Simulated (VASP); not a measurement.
# A slab model of 2 units of SrZrO3 (001), ZrO2 faces on Au(100), part 2 of 2

How does 2 units of SrZrO3 (001), ZrO2 faces on Au(100) behave as a surface?

VASP 6.6.1; PBE; plane waves and PAW (Au, Zr_sv, O, Sr_sv).

So far. Step 3 (Going on with the relaxation): The run ended after 2 ionic steps, 0.000 eV below its first step, once the forces on the free atoms met EDIFFG = -0.03. Step 4 (Potential and states of the slab): The vacuum level lies 3.73 eV above the Fermi level at the upper face; the two faces differ by 1.34 eV, the step that the slab's dipole of -0.124 e·Å makes.

## 5. The slab in a field, field -0.1 (continued)

The planar average of the electrostatic potential oscillates, so the rows of the table below give means over windows of 2.15 Å about each position, cut where the curve ends. Its maxima inside the range that stand out by 2 % of the span (Å: eV): 5.8: 4.91, 9.5: -0.717, 11.7: -0.496, 13.8: -0.725, 16.2: 1.73, 18.5: -0.704, 20.4: 0.0287, 22.6: 0.562, 24.6: -1.20. Its minima: 8.5: -15.6, 10.7: -16.0, 12.7: -16.0, 14.9: -15.8, 17.5: -14.2, 19.4: -6.16, 21.5: -14.2, 23.7: -6.12, 25.6: -13.9.

Zero at the Fermi level. The planar average of the electrostatic potential by height; means over each step:

height (Å), planar average of the electrostatic potential (eV) and a bar from the least value:
```
     1.07        4.5 #############################
     3.22        4.7 ##############################
     5.37        4.9 ##############################
     7.52       -2.4 ##############
     9.67       -9.0 
    11.82       -8.9 
    13.97       -9.0 
    16.12       -3.8 ###########
    18.27       -6.3 ######
    20.42       -4.7 #########
    22.57       -4.5 ##########
    24.72       -6.1 ######
    26.87        0.4 ####################
    29.02        4.1 ############################
    31.17        4.4 #############################
    33.32        4.6 #############################
```

Force by atom:

```tsv
atom	x (eV/Å)	y (eV/Å)	z (eV/Å)	size
Au1	0.000	0.000	-0.007	0.007
Au2	0.000	0.000	-0.007	0.007
Au3	0.000	0.000	-0.006	0.006
Au4	0.000	0.000	-0.006	0.006
Au5	0.000	0.000	0.005	0.005
Au6	0.000	0.000	0.002	0.002
Au7	0.000	0.000	-0.013	0.013
Au8	0.000	0.000	-0.013	0.013
Zr9	0.000	0.000	0.081	0.081
Zr10	0.000	0.000	0.140	0.140
Zr11	0.000	0.000	0.108	0.108
O12	0.000	0.000	-0.018	0.018
O13	0.000	0.000	-0.018	0.018
O14	0.000	0.000	-0.105	0.105
O15	0.000	0.000	-0.046	0.046
O16	0.000	0.000	-0.046	0.046
O17	0.000	0.000	-0.121	0.121
O18	0.000	0.000	-0.029	0.029
O19	0.000	0.000	-0.029	0.029
Sr20	0.000	0.000	0.075	0.075
Sr21	0.000	0.000	0.053	0.053
```

Energy at zero smearing: -133.92328 eV.

## 6. The slab in a field, field 0.1

Input file INCAR:

```
SYSTEM = Sr2Zr3Au8O8
PREC = Normal
ENCUT = 400
EDIFF = 1E-06
NELM = 120
ISMEAR = -1
SIGMA = 0.1
LREAL = Auto
ALGO = Fast
GGA = PE
NBANDS = 119
LASPH = .TRUE.
LORBIT = 11
LWAVE = .FALSE.
LCHARG = .FALSE.
KPAR = 4
IDIPOL = 3
LDIPOL = .TRUE.
DIPOL = 0.5 0.5 0.517
EFIELD = 0.1
LVHAR = .TRUE.
```

Input file POSCAR:

```
Sr2Zr3Au8O8
1.0
    4.1000000000      0.0000000000      0.0000000000
    0.0000000000      4.1000000000      0.0000000000
    0.0000000000      0.0000000000     34.4171054002
Au Zr O Sr
8 3 8 2
Direct
    0.0000000000      0.5000000000      0.2478354552
    0.5000000000      0.0000000000      0.2478816787
    0.0000000000      0.0000000000      0.3085663022
    0.5000000000      0.5000000000      0.3085663022
    0.0000000000      0.5000000000      0.3695865273
    0.5000000000      0.0000000000      0.3705666978
    0.0000000000      0.0000000000      0.4309404258
    0.5000000000      0.5000000000      0.4309404258
    0.5000000000      0.0000000000      0.5051447222
    0.5000000000      0.0000000000      0.6252044893
    0.5000000000      0.0000000000      0.7444167340
    0.0000000000      0.0000000000      0.5089197880
    0.5000000000      0.5000000000      0.5089197880
    0.5000000000      0.0000000000      0.5642283096
    0.0000000000      0.0000000000      0.6254935377
    0.5000000000      0.5000000000      0.6254935377
    0.5000000000      0.0000000000      0.6867765274
    0.0000000000      0.0000000000      0.7447510797
    0.5000000000      0.5000000000      0.7447510797
    0.0000000000      0.5000000000      0.5631943686
    0.0000000000      0.5000000000      0.6901814629
```

Input file KPOINTS:

```
Automatic mesh
0
Gamma
8 8 1
0 0 0
```

Potentials, in the order of the species: Au, Zr_sv, O and Sr_sv (PBE family, release 64).

Started as:

```bash
mpirun -np 4 vasp_std
```

Run time: 9.5 min. Hardware: 4 MPI ranks of Intel Xeon 6975P-C (Granite Rapids), shared host; peak memory 2.3 GiB.

This step gave:

| Property | Result |
| --- | --- |
| electronic cycles | 115 |
| free energy (TOTEN) | -133.9401 eV |
| energy at zero smearing | -133.8988 eV |
| Fermi energy | 1.890 eV |
| dipole moment | 0, 0, 0.04444 e·Å |

The planar average of the electrostatic potential oscillates, so the rows of the table below give means over windows of 2.2 Å about each position, cut where the curve ends. Its maxima inside the range that stand out by 2 % of the span (Å: eV): 0.9: 5.69, 9.5: -0.711, 11.7: -0.496, 13.8: -0.732, 16.2: 1.70, 18.5: -0.785, 20.4: -0.114, 22.6: 0.332, 24.6: -1.51, 28.1: 3.42. Its minima: 8.5: -15.6, 10.7: -16.0, 12.7: -16.0, 14.9: -15.8, 17.5: -14.3, 19.4: -6.26, 21.5: -14.3, 23.7: -6.40, 25.6: -14.3.

Zero at the Fermi level. The planar average of the electrostatic potential by height; means over each step:

```tsv
height (Å)	planar average of the electrostatic potential (eV)
1.10	4.98
3.30	5.45
5.50	5.19
7.70	-3.96
9.90	-9.02
12.10	-8.87
14.30	-8.80
16.50	-4.38
18.70	-4.90
20.90	-6.30
23.10	-3.19
25.30	-6.89
27.50	2.90
29.70	3.29
31.90	3.07
34.10	2.89
```

Force by atom:

```tsv
atom	x (eV/Å)	y (eV/Å)	z (eV/Å)	size
Au1	0.0000	0.0000	-0.0030	0.0030
Au2	0.0000	0.0000	-0.0039	0.0039
Au3	0.0000	0.0000	-0.0110	0.0110
Au4	0.0000	0.0000	-0.0110	0.0110
Au5	0.0000	0.0000	0.0011	0.0011
Au6	0.0000	0.0000	0.0000	0.0000
Au7	0.0000	0.0000	-0.0272	0.0272
Au8	0.0000	0.0000	-0.0272	0.0272
Zr9	0.0000	0.0000	-0.0325	0.0325
Zr10	0.0000	0.0000	-0.0808	0.0808
Zr11	0.0000	0.0000	-0.0760	0.0760
O12	0.0000	0.0000	0.0419	0.0419
O13	0.0000	0.0000	0.0419	0.0419
O14	0.0000	0.0000	0.0573	0.0573
O15	0.0000	0.0000	0.0253	0.0253
O16	0.0000	0.0000	0.0253	0.0253
O17	0.0000	0.0000	0.0541	0.0541
O18	0.0000	0.0000	0.0462	0.0462
O19	0.0000	0.0000	0.0462	0.0462
Sr20	0.0000	0.0000	-0.0179	0.0179
Sr21	0.0000	0.0000	-0.0490	0.0490
```

Energy at zero smearing: -133.89882 eV.

## 7. Derived quantities

This step: slab, PBE; plane waves and PAW (VASP 6.6.1).

No new run; the numbers come from the runs before.

Numbers from this step:

| Item | Value |
| --- | --- |
| polarisability per area of the slab or monolayer | 1.430 Å |

VASP counts both for electrons: a positive EFIELD is a field along -c, and a positive dipole, in electrons times A, points along -c. Field, by row:

```tsv
EFIELD (eV/Å)	dipole along z (e Å)	energy change (eV)
-0.1	-0.2894	-0.02045
0	-0.1245	0
0.1	0.04444	0.004008
```

The polarisability is the slope of the dipole against the field, as a volume for each unit of area.

## 8. Outcome

* work function of the clean slab: 3.73 eV
* polarisability per area of the slab or monolayer: 1.43 Å

In words: The work function is 3.73 eV at the upper face and 5.07 eV at the lower. The atom that ends on top (O) moved outwards by 0.22 Å, counted from the mean of all atoms. Spin-orbit coupling is left out, which matters for the heavy elements here. The cell in the plane was kept as given and was not relaxed here.

## Correction: the electronic cycle stopped too early

The electronic cycle of the run in a field in step 6 ended like this:

```text
RMM: 113    -0.133940142285E+03   -0.10738E-04   -0.17170E-05  5205   0.783E-03    0.144E-01
RMM: 114    -0.133940148149E+03   -0.58643E-05   -0.68202E-06  3957   0.466E-03    0.143E-01
RMM: 115    -0.133940148917E+03   -0.76808E-06   -0.32622E-06  3350   0.326E-03
```

It met EDIFF = 1e-06 eV while the density's residual, rms(c) in the last column, was still 0.014. EDIFF only tests the change in energy from one step to the next, and that can pause while the density is still moving.

The rerun has a tighter EDIFF. Gentler mixing helps it to converge. Changes to INCAR:

```diff
-EDIFF = 1E-06
+EDIFF = 1E-09
-NELM = 120
+NELM = 500
-ALGO = Fast
+ALGO = Normal
+AMIN = 0.01
+AMIX = 0.1
+BMIX = 1
```

VASP rounds the bands to 120 for these ranks. Started by `mpirun -np 8 vasp_std`, it ends with:

```text
DAV:  68    -0.133940091576E+03   -0.12187E-08   -0.25494E-11  2480   0.201E-05    0.338E-05
DAV:  69    -0.133940091579E+03   -0.32851E-08   -0.14468E-10  2552   0.286E-05    0.210E-05
DAV:  70    -0.133940091580E+03   -0.76398E-09   -0.19300E-11  2568   0.147E-05
   1 F= -.13394009E+03 E0= -.13389875E+03  d E =-.826815E-01
```

The runs of the test:

| run | EDIFF (eV) | last rms(c) | energy (eV) | largest force (eV/Å) | wall time |
| --- | --- | --- | --- | --- | --- |
| first run | 1e-06 | 1.4e-02 | -133.8988 | 0.081 | 9.5 min |
| the same again | 1e-06 | 2.0e-04 | -133.8987 | 0.116 | 2.3 min |
| test | 1e-08 | 4.9e-06 | -133.8988 | 0.119 | 2.4 min |
| rerun | 1e-09 | 2.1e-06 | -133.8988 | 0.119 | 2.5 min |

The last step of the series changes these results by at most 0.0001 eV and 0.001 eV/Å, which is about how well the rerun is converged in this setting. The first run was on 4 MPI ranks of Intel Xeon 6975P-C (Granite Rapids), shared host. The new runs used another build of VASP 6.6.1, on 8 MPI ranks of AMD EPYC (Zen 4) in a virtual machine, shared host.

These results rest on several runs, and are worked out again with the rerun of each one that had the fault:

| result | first | from the reruns | change |
| --- | --- | --- | --- |
| energy change, EFIELD (eV/A) 0.1 (eV) | 0.004 | 0.004 | 0.000 |

The largest force goes from 0.081 to 0.119 eV/Å (+47.7 %). Single force components change by up to 0.039 eV/Å. The new values replace the first ones. The other numbers above are still those of the first settings.

[Lines on the potential files, build, host, timing and source positions are cut from VASP's logs without a mark.]

[Logs are printed without paths, hosts, clocks, repeated set-up lines and the standing remarks that a program may print on its own settings, such as how far it seeks lower states.]

[Hosts, paths, dates, database ids (printed as entryN), source tags and the programs' standing remarks are cut or masked in the printed files.]

[Runs that stopped without an error message from VASP are left out.]

[In band tables of VASP the shares of atoms and orbitals are scaled to a sum of 1 inside the atoms' spheres.]
